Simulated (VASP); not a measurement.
# MgO (Fm-3m) in VASP: notebook

Runs on MgO. Level: LDA. Tasks: single point.

Program: VASP 6.6.1. These are calculated values, not measurements. Logs are shortened: lines on timing, memory, paths and dates and some standing lists are left out, and cuts for length are marked.

## (1) The cell of the first run

Symmetry: Fm-3m, No. 225, cubic system. Conventional cell: a = 4.270 Å, b = 4.270 Å, c = 4.270 Å, α = 90.00°, β = 90.00°, γ = 90.00°. Within 2.8 Å of Mg (site symmetry m-3m) lie 6 O at 2.14 Å. Within 2.8 Å of O (site symmetry m-3m) lie 6 Mg at 2.14 Å.

## (2) Single point, LDA

The input, INCAR:

```
  PREC = Accurate
  ENCUT = 520
  EDIFF = 1E-6
  ISMEAR = 0
  SIGMA = 0.05
  LREAL = F
  LASPH = T
  NELM = 100
  ALGO = Normal
  ISIF = 2
  LWAVE = F
  LCHARG = T
  GGA = CA
  LELF = T
  LVHAR = T
  NBANDS = 11
```

The input, KPOINTS:

```
Automatic mesh
0
Gamma
  10 10 10
```

The input, POSCAR:

```
MgO
1.0
    0.0000000000      2.1351500000      2.1351500000
    2.1351500000      0.0000000000      2.1351500000
    2.1351500000      2.1351500000      0.0000000000
Mg O
1 1
Direct
    0.0000000000      0.0000000000      0.0000000000
    0.5000000000      0.5000000000      0.5000000000
```

Potentials or basis: VASP PAW LDA potentials, release 64 (Mg, O).

The run is started by

```bash
$ cat potpaw_LDA.64/Mg/POTCAR potpaw_LDA.64/O/POTCAR > POTCAR
$ mpirun -np 1 vasp_std > vasp.out
```

OUTCAR:

```text
PREC = Accurate
   ENCUT = 520
   EDIFF = 1E-6
   ISMEAR = 0
   LREAL = F
   LASPH = T
   NELM = 100
   ISIF = 2
   GGA = CA

 ion  position               nearest neighbor table
   1  0.000  0.000  0.000-   2 2.14   2 2.14   2 2.14   2 2.14   2 2.14   2 2.14
   2  0.500  0.500  0.500-   1 2.14   1 2.14   1 2.14   1 2.14   1 2.14   1 2.14

  LATTYP: Found a face centered cubic cell.
 ALAT       =     4.2703000000

  Lattice vectors:

 A1 = (   0.0000000000,   2.1351500000,   2.1351500000)
 A2 = (   2.1351500000,   0.0000000000,   2.1351500000)
 A3 = (   2.1351500000,   2.1351500000,   0.0000000000)

Analysis of symmetry for initial positions (statically):
=====================================================================
 Subroutine PRICEL returns:
 Original cell was already a primitive cell.

 Routine SETGRP: Setting up the symmetry group for a
 face centered cubic supercell.

 Subroutine GETGRP returns: Found 48 space group operations
 (whereof 48 operations were pure point group operations)
 out of a pool of 48 trial point group operations.

The static configuration has the point symmetry O_h .

Analysis of symmetry for dynamics (positions and initial velocities):
=====================================================================
 Subroutine PRICEL returns:
 Original cell was already a primitive cell.

 Routine SETGRP: Setting up the symmetry group for a
 face centered cubic supercell.

 Subroutine GETGRP returns: Found 48 space group operations
 (whereof 48 operations were pure point group operations)
 out of a pool of 48 trial point group operations.

The dynamic configuration has the point symmetry O_h .

 Subroutine INISYM returns: Found 48 space group operations
 (whereof 48 operations are pure point group operations),
 and found     1 'primitive' translations

----------------------------------------------------------------------------------------

                                     Primitive cell

  volume of cell :      19.4677

  direct lattice vectors                    reciprocal lattice vectors
     0.000000000  2.135150000  2.135150000    -0.234175585  0.234175585  0.234175585
     2.135150000  0.000000000  2.135150000     0.234175585 -0.234175585  0.234175585
     2.135150000  2.135150000  0.000000000     0.234175585  0.234175585 -0.234175585

  length of vectors
     3.019558088  3.019558088  3.019558088     0.405604011  0.405604011  0.405604011

  position of ions in fractional coordinates (direct lattice)
     0.000000000  0.000000000  0.000000000
     0.500000000  0.500000000  0.500000000

  ion indices of the primitive-cell ions
   primitive index   ion index
                 1           1
                 2           2

----------------------------------------------------------------------------------------

 KPOINTS: Automatic mesh

Automatic generation of k-mesh.
 Grid dimensions read from file:
 generate k-points for:   10   10   10

 Generating k-lattice:

  Cartesian coordinates                     Fractional coordinates (reciprocal lattice)
    -0.023417558  0.023417558  0.023417558     0.100000000  0.000000000  0.000000000
     0.023417558 -0.023417558  0.023417558     0.000000000  0.100000000  0.000000000
     0.023417558  0.023417558 -0.023417558     0.000000000  0.000000000  0.100000000

  Length of vectors
     0.040560401  0.040560401  0.040560401

  Shift w.r.t. Gamma in fractional coordinates (k-lattice)
     0.000000000  0.000000000  0.000000000

 Subroutine IBZKPT returns following result:
 ===========================================

 Found     47 irreducible k-points:

 Following reciprocal coordinates:
            Coordinates               Weight
  0.000000  0.000000  0.000000      1.000000
  0.100000  0.000000  0.000000      8.000000
  0.200000  0.000000  0.000000      8.000000
  0.300000  0.000000  0.000000      8.000000
  0.400000  0.000000  0.000000      8.000000
  0.500000  0.000000  0.000000      4.000000
[... 16 lines left out ...]
  0.300000  0.300000  0.000000      6.000000
  0.400000  0.300000  0.000000     24.000000
 [... further k-points ...]
   k-points           NKPTS =     47   k-points in BZ     NKDIM =     47   number of bands    NBANDS=     11
   number of dos      NEDOS =    301   number of ions     NIONS =      2
   total plane-waves  NPLWV =  13824
   dimension x,y,z NGX =    24 NGY =   24 NGZ =   24
   dimension x,y,z NGXF=    48 NGYF=   48 NGZF=   48
   ions per type =               1   1
   NGX,Y,Z   is equivalent  to a cutoff of  13.21, 13.21, 13.21 a.u.
   NGXF,Y,Z  is equivalent  to a cutoff of  26.43, 26.43, 26.43 a.u.
 SYSTEM =  unknown system
   PREC   = accura    normal or accurate (medium, high low for compatibility)
   ISTART =      0    job   : 0-new  1-cont  2-samecut
   ICHARG =      2    charge: 1-file 2-atom 10-const
   ISPIN  =      1    spin polarized calculation?
   LNONCOLLINEAR =      F non collinear calculations
   LSORBIT =      F    spin-orbit coupling
   LASPH  =      T    aspherical Exc in radial PAW
   ENCUT  =  520.0 eV  38.22 Ry    6.18 a.u.   5.61  5.61  5.61*2*pi/ulx,y,z
   NELM   =    100;   NELMIN=  2; NELMDL= -5     # of ELM steps
   EDIFF  = 0.1E-05   stopping-criterion for ELM
   LREAL  =      F    real-space projection
   EDIFFG = 0.1E-04   stopping-criterion for IOM
   NSW    =      0    number of steps for IOM
   IBRION =     -1    ionic relax: 0-MD 1-quasi-New 2-CG
   NFREE  =      0    steps in history (QN), initial steepest desc. (CG)
   ISIF   =      2    stress and relaxation
   ISYM   =      2    0-nonsym 1-usesym 2-fastsym
   POTIM  = 0.5000    time-step for ionic-motion
   TEBEG  =    0.0;   TEEND  =   0.0 temperature during run
   PSTRESS=    0.0 pullay stress
   NELECT =       8.0000    total number of electrons
   NUPDOWN=      -1.0000    fix difference up-down
   EMIN   =  10.00;   EMAX   =-10.00  energy-range for DOS
   EFERMI =   0.00;   METHOD = LEGACY
   ISMEAR =     0;   SIGMA  =   0.05  broadening in eV -4-tet -1-fermi 0-gaus
   EFERMI_NEDOS =   21; number of points for ismear=-14 and -15
   IALGO  =     38    algorithm
   IMIX   =      4    mixing-type and parameters
     AMIX     =   0.40;   BMIX     =  1.00
     AMIX_MAG =   1.60;   BMIX_MAG =  1.00
  volume/ion in A,a.u.               =       9.73        65.69
  Fermi-wavevector in a.u.,A,eV,Ry     =   1.217119  2.300022 20.155386  1.481379
  Thomas-Fermi vector in A             =   2.352450
   LORBIT       =      0    0 simple, 1 ext, 2 COOP (PROOUT), +10 PAW based schemes
   GGA     = CA    functional components
   LHFCALC =     F    Hartree Fock is set to
   AEXX    =    0.0000 exact exchange contribution
   IVDW    =     0    specifies the selected vdW correction
   LEPSILON=     F    determine dielectric tensor
   LRPA    =     F    only Hartree local field effects (RPA)
 non-spin polarized calculation
 Gauss-broadening in eV      SIGMA  =   0.05
  energy-cutoff  :      520.00
  volume of cell :       19.47
 maximum number of plane-waves:       544
   NGX = 11   NGY = 11   NGZ = 11

 number of electron       8.0000002 magnetization

 Free energy of the ion-electron system (eV)
  ---------------------------------------------------
  ext. energy  EPLUGINS =         0.00000000
  ---------------------------------------------------
  free energy    TOTEN  =       -13.37386796 eV

  energy without entropy =      -13.37386796  energy(sigma->0) =      -13.37386796

 E-fermi :   2.8831     XC(G=0): -11.3945

 val. band max:        2.5748738483   @ k =   0.0000   0.0000   0.0000
 cond. band min:       6.8404883029   @ k =   0.0000   0.0000   0.0000
 fundamental gap:      4.2656144546
 Fermi energy:         2.8830649402

 k-point     1 :       0.0000    0.0000    0.0000
  band No.  band energies     occupation
      1     -14.2167      2.00000
      2       2.5749      2.00000
      3       2.5749      2.00000
      4       2.5749      2.00000
      5       6.8405      0.00000
      6      17.8758      0.00000
      7      17.8758      0.00000
      8      17.8758      0.00000
      9      21.7942      0.00000
     10      23.3871      0.00000
     11      23.3871      0.00000

 k-point     2 :       0.1000    0.0000    0.0000
  band No.  band energies     occupation
      1     -14.1141      2.00000
      2       1.9217      2.00000
      3       2.5108      2.00000
      4       2.5108      2.00000
      5       7.4706      0.00000
      6      16.6606      0.00000
      7      18.0990      0.00000
      8      18.0990      0.00000
      9      22.5683      0.00000
     10      22.5683      0.00000
     11      23.3276      0.00000

 k-point     3 :       0.2000    0.0000    0.0000
  band No.  band energies     occupation
      1     -13.8318      2.00000
      2       0.6240      2.00000
      3       2.3483      2.00000
      4       2.3483      2.00000
      5       8.6523      0.00000
      6      15.1542      0.00000
      7      18.5211      0.00000
      8      18.5211      0.00000
      9      21.8638      0.00000
     10      21.8638      0.00000
     11      23.8514      0.00000

 k-point     4 :       0.3000    0.0000    0.0000
  band No.  band energies     occupation
      1     -13.4506      2.00000
      2      -0.6618      2.00000
      3       2.1572      2.00000
      4       2.1572      2.00000
      5       9.5947      0.00000
      6      14.4072      0.00000
      7      18.5431      0.00000
      8      18.5431      0.00000
      9      22.3290      0.00000
     10      22.3290      0.00000
     11      23.2260      0.00000
[... 239 lines left out ...]
 k-point    22 :      -0.2000    0.2000    0.0000
  band No.  band energies     occupation
      1     -13.3370      2.00000
      2      -0.4685      2.00000
      3       1.2746      2.00000
      4       2.1569      2.00000
      5      10.5066      0.00000
      6      14.0471      0.00000
      7      16.9293      0.00000
      8      19.5416      0.00000
      9      20.4765      0.00000
     10      23.1488      0.00000
     11      26.3105      0.00000

 k-point    23 :       0.3000    0.3000    0.0000
  band No.  band energies     occupation
      1     -13.2522      2.00000
      2      -0.5108      2.00000
      3       1.6617      2.00000
      4       1.6617      2.00000
      5      10.8605      0.00000
      6      12.6984      0.00000
      7      16.2603      0.00000
      8      19.7141      0.00000
      9      19.7141      0.00000
     10      25.9614      0.00000
     11      28.8121      0.00000

 k-point    24 :       0.4000    0.3000    0.0000
  band No.  band energies     occupation
      1     -13.0110      2.00000
      2      -0.9208      2.00000
      3       1.3049      2.00000
      4       1.5191      2.00000
      5      11.5685      0.00000
      6      12.4102      0.00000
      7      15.4720      0.00000
      8      19.9054      0.00000
      9      20.1102      0.00000
     10      26.6488      0.00000
     11      28.4588      0.00000

 [... further k-points ...]

------------------------ aborting loop because EDIFF is reached ----------------------------------------

  FORCE on cell =-STRESS in cart. coord.  units (eV):
  Direction    XX          YY          ZZ          XY          YZ          ZX
  --------------------------------------------------------------------------------------
  -------------------------------------------------------------------------------------
  Total       -1.6096731     -1.6096731     -1.6096731      0.0000000      0.0000000      0.0000000
  in kB     -132.4747497   -132.4747497   -132.4747497      0.0000000      0.0000000      0.0000000
  external PRESSURE =    -132.4747497 kB  Pullay stress =       0.0000000 kB

 VOLUME and BASIS-vectors are now :
 -----------------------------------------------------------------------------
  energy-cutoff  :      520.00
  volume of cell :       19.47
      direct lattice vectors                 reciprocal lattice vectors
     0.000000000  2.135150000  2.135150000    -0.234175585  0.234175585  0.234175585
     2.135150000  0.000000000  2.135150000     0.234175585 -0.234175585  0.234175585
     2.135150000  2.135150000  0.000000000     0.234175585  0.234175585 -0.234175585

 POSITION                                       TOTAL-FORCE (eV/Angst)
 -----------------------------------------------------------------------------------
      0.00000      0.00000      0.00000        -0.000000      0.000000      0.000000
      2.13515      2.13515      2.13515         0.000000      0.000000     -0.000000
 -----------------------------------------------------------------------------------
    total drift:                               -0.000000     -0.000000      0.000000

  FREE ENERGIE OF THE ION-ELECTRON SYSTEM (eV)
  ---------------------------------------------------
  free  energy   TOTEN  =       -13.3738679563 eV

  energy  without entropy=      -13.3738679563  energy(sigma->0) =      -13.37386796
```

Wall time 5 s (1 thread of Intel Xeon Platinum 8488C (Sapphire Rapids), shared host); peak memory 0.13 GiB.

What came out:

| Quantity | Value |
| --- | --- |
| Free energy | -13.3739 eV |
| Pressure | -13.2 GPa |
| Band gap on the k mesh | 4.27 eV, direct |

Levels at points of the mesh, in eV from the valence-band top:
```tsv
k point	band 1	band 2	band 3	band 4	band 5	band 6	band 7	band 8
(0.00, 0.00, 0.00)	-16.79	0.00	0.00	0.00	4.27	15.30	15.30	15.30
(0.50, 0.00, 0.00)	-15.54	-4.52	-0.62	-0.62	7.48	11.94	15.58	15.58
(0.50, 0.50, 0.00)	-15.29	-3.98	-1.32	-1.32	8.85	9.27	12.47	18.02
```

Expect the measured gap to be larger: semilocal functionals such as LDA lack the derivative discontinuity.

## (3) Single point, LDA

The input, INCAR:

```
  PREC = Accurate
  ENCUT = 600
  EDIFF = 1E-6
  ISMEAR = 0
  SIGMA = 0.05
  LREAL = F
  LASPH = T
  NELM = 120
  ALGO = Normal
  ISIF = 2
  LWAVE = F
  LCHARG = T
  GGA = CA
  LELF = T
  LVHAR = T
  NBANDS = 15
  GGA_COMPAT = F
```

KPOINTS is that of step 2.

POSCAR is that of step 2.

Potentials or basis: VASP PAW LDA potentials, release 64 (Mg_sv, O).

The run is started by

```bash
$ cat potpaw_LDA.64/Mg_sv/POTCAR potpaw_LDA.64/O/POTCAR > POTCAR
$ mpirun -np 1 vasp_std > vasp.out
```

Wall time 4.5 s (1 thread of Intel Xeon 6975P-C (Granite Rapids), shared host); peak memory 0.13 GiB.

It converged, with:

| Item | Value |
| --- | --- |
| Free energy | -13.1996 eV |
| Pressure | -11.5 GPa |
| Band gap on the k mesh | 4.29 eV, direct |

Levels at points of the mesh, in eV from the valence-band top:
```csv
k point,band 6,band 7,band 8,band 9,band 10,band 11
"(0.00, 0.00, 0.00)",0.00,0.00,0.00,4.29,15.30,15.30
"(0.50, 0.00, 0.00)",-4.51,-0.62,-0.62,7.48,11.96,15.59
"(0.50, 0.50, 0.00)",-3.96,-1.31,-1.31,8.85,9.33,12.47
```

Caveat: the cutoff is under 1.25 times the usual one of these potentials, so pressure, stress and relaxed cells hold a basis-set (Pulay) error.

A closer look at the VASP input:

A setting needs another look in one of the VASP runs behind these results (MgO, LDA, 10×10×10 mesh, Mg_sv). ENCUT = 600 eV leaves little margin over the default cutoff (ENMAX) of the Mg_sv potential. An incomplete basis shows most in the stress, where it acts as a false pressure (Pulay stress), and so also in a relaxed cell. The usual choice for stresses is about 1.3 times the largest ENMAX.

The run was repeated with this line in the INCAR, and nothing else changed:

```
ENCUT = 650
```

|  | first run | second run |
| --- | --- | --- |
| pressure (GPa) | -11.45 | -11.79 |
| gap on the k mesh (eV) | 4.29 | 4.29 |

With the change the pressure falls by 0.34 GPa. As far as this setting goes, the second run's values are the better ones. The other settings and the input cell are as before, and weren't tested.

Both runs used VASP 6.6.1, the later one in a build with local bug fixes that don't change this comparison. The second took 6.5 s on one core of an Intel Xeon 6975P-C, on a shared host.
